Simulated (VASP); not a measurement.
# InGaP2 (R3m) in VASP: G0W0 quasiparticle levels with LDA

Aim: the G0W0 quasiparticle levels of InGaP2 with LDA.

Everything below comes from runs of VASP 6.6.1. Logs are shortened: lines on timing, memory, paths and dates and some standing lists are left out, and cuts for length are marked.

## 1. The cell of the first run

The structure is trigonal, space group R3m (No. 160). Conventional cell: a = 4.015 Å, b = 4.015 Å, c = 19.755 Å, α = 90.00°, β = 90.00°, γ = 120.00°. Ga (site symmetry 3m) has 4 P at 2.35 to 2.43 Å within 3.1 Å. Within 3.3 Å of In (site symmetry 3m) lie 4 P at 2.50 to 2.55 Å. Within 3.2 Å of P (site symmetry 3m) lie 3 Ga at 2.43 Å and 1 In at 2.55 Å. P (site symmetry 3m) has 1 Ga at 2.35 Å and 3 In at 2.50 Å within 3.1 Å.

## 2. G0W0 quasiparticle levels, LDA

The input, POSCAR:

```
InGaP2
1.0
    2.0074136426      1.1589808069      6.5849268866
   -2.0074136426      1.1589808069      6.5849268866
    0.0000000000     -2.3179616138      6.5849268866
Ga In P
1 1 2
Direct
    0.9997784774     -0.0002215226     -0.0002215226
    0.4994194877      0.4994194877      0.4994194877
    0.3701244855      0.3701244855      0.3701244855
    0.8806775494      0.8806775494      0.8806775494
```

The input, INCAR.step1:

```
SYSTEM = InGaP2
PREC = Accurate ; ENCUT = 500
EDIFF = 1E-8 ; ISMEAR = 0
SIGMA = 0.01 ; LREAL = .FALSE.
LASPH = .TRUE. ; NELM = 60
ALGO = Normal ; LWAVE = .TRUE.
LCHARG = .FALSE.
```

The input, INCAR.step2:

```
SYSTEM = InGaP2
PREC = Accurate ; ENCUT = 500
EDIFF = 1E-8 ; ISMEAR = 0
SIGMA = 0.01 ; LREAL = .FALSE.
LASPH = .TRUE. ; NELM = 1
ALGO = Exact ; LWAVE = .TRUE.
LCHARG = .FALSE. ; NBANDS = 48
LOPTICS = .TRUE. ; ISTART = 1
```

The input, INCAR.step3:

```
SYSTEM = InGaP2
PREC = Accurate ; ENCUT = 500
EDIFF = 1E-8 ; ISMEAR = 0
SIGMA = 0.01 ; LREAL = .FALSE.
LASPH = .TRUE. ; ALGO = EVGW0
LWAVE = .FALSE. ; LCHARG = .FALSE.
NELMGW = 1 ; NBANDS = 48
ENCUTGW = 60.0 ; NOMEGA = 48
PRECFOCK = Fast ; ISTART = 1
NBANDSGW = 26
```

The input, KPOINTS:

```
Automatic mesh
0
G
  2 2 2
  0 0 0
```

Potentials or basis: VASP PAW LDA potentials, release 64 (Ga_d_GW, In_d_GW, P_GW).

The run is started by

```
$ cat potpaw_LDA.64/Ga_d_GW/POTCAR potpaw_LDA.64/In_d_GW/POTCAR potpaw_LDA.64/P_GW/POTCAR > POTCAR
$ cp INCAR.step1 INCAR
$ mpirun -np 1 vasp_std > vasp.out
$ cp INCAR.step2 INCAR
$ mpirun -np 1 vasp_std > vasp.out
$ cp INCAR.step3 INCAR
$ mpirun -np 1 vasp_std > vasp.out
```

OUTCAR:

```text
SYSTEM = InGaP2
   PREC = Accurate
   ENCUT = 500
   EDIFF = 1E-8
   ISMEAR = 0
   LREAL = .FALSE.
   LASPH = .TRUE.
   NELMGW = 1
   ENCUTGW = 60.0
   PRECFOCK = Fast
   ISTART = 1

 ion  position               nearest neighbor table
   1  1.000  1.000  1.000-   4 2.35   3 2.43   3 2.43   3 2.43
   2  0.499  0.499  0.499-   4 2.50   4 2.50   4 2.50   3 2.55
   3  0.370  0.370  0.370-   1 2.43   1 2.43   1 2.43   2 2.55
   4  0.881  0.881  0.881-   1 2.35   2 2.50   2 2.50   2 2.50

  LATTYP: Found a trigonal (rhomboedric) cell.
 ALAT       =     6.9809890521
 COS(alpha) =     0.8346250125

  Lattice vectors:

 A1 = (   2.0074136426,   1.1589808069,   6.5849268866)
 A2 = (  -2.0074136426,   1.1589808069,   6.5849268866)
 A3 = (   0.0000000000,  -2.3179616138,   6.5849268866)

Analysis of symmetry for initial positions (statically):
=====================================================================
 Subroutine PRICEL returns:
 Original cell was already a primitive cell.

 Routine SETGRP: Setting up the symmetry group for a
 trigonal (rhombohedral) supercell.

 Subroutine GETGRP returns: Found  6 space group operations
 (whereof  6 operations were pure point group operations)
 out of a pool of 12 trial point group operations.

The static configuration has the point symmetry C_3v.

Analysis of symmetry for dynamics (positions and initial velocities):
=====================================================================
 Subroutine PRICEL returns:
 Original cell was already a primitive cell.

 Routine SETGRP: Setting up the symmetry group for a
 trigonal (rhombohedral) supercell.

 Subroutine GETGRP returns: Found  6 space group operations
 (whereof  6 operations were pure point group operations)
 out of a pool of 12 trial point group operations.

The dynamic configuration has the point symmetry C_3v.

 Subroutine INISYM returns: Found  6 space group operations
 (whereof  6 operations are pure point group operations),
 and found     1 'primitive' translations

----------------------------------------------------------------------------------------

                                     Primitive cell

  volume of cell :      91.9211

  direct lattice vectors                    reciprocal lattice vectors
     2.007413643  1.158980807  6.584926887     0.249076717  0.143804510  0.050620658
    -2.007413643  1.158980807  6.584926887    -0.249076717  0.143804510  0.050620658
     0.000000000 -2.317961614  6.584926887     0.000000000 -0.287609019  0.050620658

  length of vectors
     6.980989052  6.980989052  6.980989052     0.292029791  0.292029791  0.292029791

  position of ions in fractional coordinates (direct lattice)
     0.999778477  0.999778477  0.999778477
     0.499419488  0.499419488  0.499419488
     0.370124485  0.370124485  0.370124485
     0.880677549  0.880677549  0.880677549

  ion indices of the primitive-cell ions
   primitive index   ion index
                 1           1
                 2           2
                 3           3
                 4           4

----------------------------------------------------------------------------------------

 KPOINTS: Automatic mesh

Automatic generation of k-mesh.
 Grid dimensions read from file:
 generate k-points for:    2    2    2

 Generating k-lattice:

  Cartesian coordinates                     Fractional coordinates (reciprocal lattice)
     0.124538359  0.071902255  0.025310329     0.500000000  0.000000000  0.000000000
    -0.124538359  0.071902255  0.025310329     0.000000000  0.500000000  0.000000000
     0.000000000 -0.143804510  0.025310329     0.000000000  0.000000000  0.500000000

  Length of vectors
     0.146014896  0.146014896  0.146014896

  Shift w.r.t. Gamma in fractional coordinates (k-lattice)
     0.000000000  0.000000000  0.000000000

 Subroutine IBZKPT returns following result:
 ===========================================

 Found      4 irreducible k-points:

 Following reciprocal coordinates:
            Coordinates               Weight
  0.000000  0.000000  0.000000      1.000000
  0.500000  0.000000  0.000000      3.000000
  0.500000  0.500000  0.000000      3.000000
  0.500000  0.500000  0.500000      1.000000
   k-points           NKPTS =      4   k-points in BZ     NKDIM =      8   number of bands    NBANDS=     48
   number of dos      NEDOS =    301   number of ions     NIONS =      4
   total plane-waves  NPLWV = 157464
   dimension x,y,z NGX =    54 NGY =   54 NGZ =   54
   dimension x,y,z NGXF=   108 NGYF=  108 NGZF=  108
   ions per type =               1   1   2
   NGX,Y,Z   is equivalent  to a cutoff of  12.86, 12.86, 12.86 a.u.
   NGXF,Y,Z  is equivalent  to a cutoff of  25.72, 25.72, 25.72 a.u.
 SYSTEM =  InGaP2
   PREC   = accura    normal or accurate (medium, high low for compatibility)
   ISTART =      1    job   : 0-new  1-cont  2-samecut
   ICHARG =      0    charge: 1-file 2-atom 10-const
   ISPIN  =      1    spin polarized calculation?
   LNONCOLLINEAR =      F non collinear calculations
   LSORBIT =      F    spin-orbit coupling
   LASPH  =      T    aspherical Exc in radial PAW
   ENCUT  =  500.0 eV  36.75 Ry    6.06 a.u.  12.73 12.73 12.73*2*pi/ulx,y,z
   NELM   =     60;   NELMIN=  2; NELMDL=  0     # of ELM steps
   EDIFF  = 0.1E-07   stopping-criterion for ELM
   LREAL  =      F    real-space projection
   EDIFFG = 0.1E-06   stopping-criterion for IOM
   NSW    =      0    number of steps for IOM
   IBRION =     -1    ionic relax: 0-MD 1-quasi-New 2-CG
   NFREE  =      0    steps in history (QN), initial steepest desc. (CG)
   ISIF   =      0    stress and relaxation
   ISYM   =      3    0-nonsym 1-usesym 2-fastsym
   POTIM  = 0.5000    time-step for ionic-motion
   TEBEG  =    0.0;   TEEND  =   0.0 temperature during run
   PSTRESS=    0.0 pullay stress
   NELECT =      36.0000    total number of electrons
   NUPDOWN=      -1.0000    fix difference up-down
   EMIN   =  10.00;   EMAX   =-10.00  energy-range for DOS
   EFERMI =   0.00;   METHOD = LEGACY
   ISMEAR =     0;   SIGMA  =   0.01  broadening in eV -4-tet -1-fermi 0-gaus
   EFERMI_NEDOS =   21; number of points for ismear=-14 and -15
   IALGO  =     38    algorithm
   IMIX   =      4    mixing-type and parameters
     AMIX     =   0.40;   BMIX     =  1.00
     AMIX_MAG =   1.60;   BMIX_MAG =  1.00
  volume/ion in A,a.u.               =      22.98       155.08
  Fermi-wavevector in a.u.,A,eV,Ry     =   1.197762  2.263442 19.519380  1.434634
  Thomas-Fermi vector in A             =   2.333669
   LORBIT       =      0    0 simple, 1 ext, 2 COOP (PROOUT), +10 PAW based schemes
   GGA     = CA    functional components
   LHFCALC =     T    Hartree Fock is set to
   PRECFOCK=fast      Normal, Fast or Accurate (Low or Medium for compatibility)
   ENCUT4O =  -1.0   cutoff for four orbital integrals eV
   NKREDX  =     1    reduce k-point grid by
   NKREDY  =     1    reduce k-point grid by
   NKREDZ  =     1    reduce k-point grid by
   AEXX    =    1.0000 exact exchange contribution
   HFSCREEN=    0.0000 screening length (either q_TF or 0.3 A-1)
   HFSCREENC=   0.0000 screening length for correlation (either q_TF or 0.3 A-1)
   ENCUTFOCK=  -1.0 apply spherical cutoff to Coloumb kernel
   IVDW    =     0    specifies the selected vdW correction
   LEPSILON=     F    determine dielectric tensor
   LRPA    =     F    only Hartree local field effects (RPA)
   LRPAFORCE           =     F    calculate RPA forces
   ENCUTGW             =  60.0    cutoff for response function in eV
   ENCUTGWSOFT         =  48.0    soft cutoff for Coulomb kernel in GW response function in eV
   ENCUTLF             =  -1.0    cutoff for local field effects
   NELMGW              =     1    number of iterations in solving QP/BSE equation
   NELMHF              =     1    number of iterations in the inner HF iteration
   NKREDLFX            =     1    NKREDLFY  =   1   NKREDLFZ  =   1
 non-spin polarized calculation
 Gauss-broadening in eV      SIGMA  =   0.01
  energy-cutoff  :      500.00
  volume of cell :       91.92
 maximum number of plane-waves:      2383
 NGX is ok and might be reduce to    54
  NGX = 28; NGY = 28; NGZ = 28
   NGX = 25   NGY = 25   NGZ = 25
 maximum number of plane-waves:       111
 NGX is ok and might be reduce to    18

 QP shifts <psi_nk| G(iteration)W_0 |psi_nk>: iteration 1
 for sc-GW calculations column KS-energies equals QP-energies in previous step
 and V_xc(KS)=  KS-energies - (<T + V_ion + V_H > + <T+V_H+V_ion>^1  + <V_x>^1)

 k-point   1 :       0.0000    0.0000    0.0000
  band No.  KS-energies  QP-energies   sigma(KS)   V_xc(KS)     V^pw_x(r,r')   Z            occupation Imag(sigma)

      1     -10.9749     -14.3202     -26.7140     -21.7000     -34.7829       0.6672       2.0000       0.3468
      2     -10.8919     -14.3356     -27.0356     -21.8851     -35.1055       0.6686       2.0000       0.3207
      3     -10.8919     -14.3356     -27.0356     -21.8851     -35.1055       0.6686       2.0000       0.3207
      4     -10.8464     -14.3060     -27.1057     -21.9433     -35.1215       0.6702       2.0000       0.2865
      5     -10.8464     -14.3060     -27.1057     -21.9433     -35.1215       0.6702       2.0000       0.2865
      6     -10.4735     -11.9520     -18.5969     -16.5170     -25.1952       0.7109       2.0000       0.3283
[... 18 lines left out ...]
     25       8.6510       9.7769      -8.7803     -10.2263      -4.9247       0.7786       0.0000      -0.1666
     26      11.3323      12.1488      -7.8482      -8.9091      -3.1185       0.7697       0.0000      -0.3443

 k-point   2 :       0.5000    0.0000    0.0000
  band No.  KS-energies  QP-energies   sigma(KS)   V_xc(KS)     V^pw_x(r,r')   Z            occupation Imag(sigma)

      1     -10.9607     -14.3130     -26.6746     -21.6718     -34.7530       0.6701       2.0000       0.3506
      2     -10.9274     -14.3010     -26.7369     -21.7079     -34.8007       0.6708       2.0000       0.3406
      3     -10.8766     -14.3472     -27.1011     -21.9343     -35.1574       0.6717       2.0000       0.3113
      4     -10.8560     -14.3080     -27.0656     -21.9139     -35.0823       0.6701       2.0000       0.2888
      5     -10.8301     -14.3155     -27.1585     -21.9774     -35.1856       0.6727       2.0000       0.2855
      6     -10.5446     -12.0347     -18.6420     -16.5357     -25.3518       0.7075       2.0000       0.3772
[... 18 lines left out ...]
     25      10.4530      11.6974      -9.2669     -10.8682      -5.2492       0.7772       0.0000      -0.2484
     26      10.7648      12.0031      -9.1107     -10.7006      -5.0556       0.7789       0.0000      -0.2664

 k-point   3 :       0.5000    0.5000    0.0000
  band No.  KS-energies  QP-energies   sigma(KS)   V_xc(KS)     V^pw_x(r,r')   Z            occupation Imag(sigma)

      1     -10.9650     -14.2841     -26.5486     -21.5906     -34.6113       0.6695       2.0000       0.3519
      2     -10.9300     -14.2902     -26.7072     -21.6869     -34.7681       0.6693       2.0000       0.3403
      3     -10.8780     -14.3330     -27.0706     -21.9144     -35.1230       0.6701       2.0000       0.3112
      4     -10.8568     -14.2943     -27.0397     -21.8966     -35.0535       0.6684       2.0000       0.2889
      5     -10.8303     -14.3063     -27.1563     -21.9759     -35.1836       0.6710       2.0000       0.2855
      6     -10.5398     -12.0623     -18.7533     -16.6072     -25.4729       0.7094       2.0000       0.3739
[... 18 lines left out ...]
     25      13.3830      14.7085      -8.8408     -10.5748      -4.0596       0.7644       0.0000      -0.4855
     26      13.6223      15.2466      -9.3614     -11.4356      -4.5558       0.7831       0.0000      -0.5627

 k-point   4 :       0.5000    0.5000    0.5000
  band No.  KS-energies  QP-energies   sigma(KS)   V_xc(KS)     V^pw_x(r,r')   Z            occupation Imag(sigma)

      1     -10.9729     -14.3364     -26.7704     -21.7355     -34.8429       0.6680       2.0000       0.3457
      2     -10.8908     -14.3439     -27.0556     -21.8981     -35.1279       0.6695       2.0000       0.3203
      3     -10.8908     -14.3439     -27.0556     -21.8981     -35.1279       0.6695       2.0000       0.3203
      4     -10.8458     -14.3144     -27.1165     -21.9505     -35.1329       0.6714       2.0000       0.2864
      5     -10.8458     -14.3144     -27.1165     -21.9505     -35.1329       0.6714       2.0000       0.2864
      6     -10.4778     -11.9297     -18.5014     -16.4562     -25.1029       0.7099       2.0000       0.3396
[... 18 lines left out ...]
     25       8.9170      10.1600      -9.0601     -10.6685      -5.2577       0.7728       0.0000      -0.1691
     26      10.2726      11.5068      -9.3686     -10.9622      -5.2543       0.7745       0.0000      -0.2581
```

Wall time 2.5 min (1 thread of AMD EPYC 9R45 (Zen 5), shared host); peak memory 0.9 GiB.

Results:

```yaml
Band_gap_on_the_k_mesh_mean-field_level: 0.45 eV, direct
Quasiparticle_gap: 1.34 eV
Least_direct_quasiparticle_gap: 1.34 eV
```

Mean-field levels at points of the mesh, in eV from the valence-band top:
| k point | band 14 | band 15 | band 16 | band 17 | band 18 | band 19 | band 20 | band 21 | band 22 |
| --- | --- | --- | --- | --- | --- | --- | --- | --- | --- |
| (0.00, 0.00, 0.00) | -1.21 | -1.21 | -0.21 | 0.00 | 0.00 | 0.45 | 1.37 | 3.58 | 3.59 |
| (0.50, 0.00, 0.00) | -5.66 | -3.24 | -3.09 | -2.20 | -1.76 | 1.74 | 2.53 | 4.18 | 4.40 |
| (0.50, 0.50, 0.00) | -6.18 | -2.67 | -2.64 | -1.19 | -1.08 | 1.02 | 1.35 | 1.73 | 4.42 |
| (0.50, 0.50, 0.50) | -3.75 | -0.96 | -0.96 | -0.44 | -0.44 | 0.96 | 2.07 | 4.11 | 4.12 |

Caveat: the k points lie up to 0.92 Å⁻¹ apart; screening cutoff and mesh are small and nothing is extrapolated, so the quasiparticle values aren't converged; spin-orbit coupling is left out, which moves the levels of the heavy elements.

Follow-up:

There is a warning in the output of the VASP run above:

```
Automatic setting of frequency mesh for GW failed. Frequency mesh
properly not suitable for determining QP energies. Consider
increasing number of kpoints.
```

The frequency grid, with NOMEGA = 48 and OMEGAMAX left to VASP, is too coarse for a Kohn–Sham gap of 0.45 eV. The warning speaks of k-points, but it appears when OMEGAMAX/NOMEGA is more than about half the Kohn–Sham gap, and a denser frequency grid ends it on the same k mesh.

The run was repeated with these lines in the INCAR, and nothing else changed:

```
NOMEGA = 144
OMEGAMAX = 30
```

The warning no longer appears. A third run, with NOMEGA = 240, tests whether that is enough.

|  | first run | second run | third run |
| --- | --- | --- | --- |
| quasiparticle gap (eV) | 1.34 | 1.31 | 1.29 |

Here the coarse grid did little harm: the three gaps lie within 0.05 eV. That could only be known by checking. The k mesh, the bands and the response cutoff are unchanged, so this says nothing about their convergence.

All runs used VASP 6.6.1, the later ones in a build with local bug fixes that don't change this comparison. The second took 148 s on one core of an Intel Xeon 6975P-C, on a shared host.
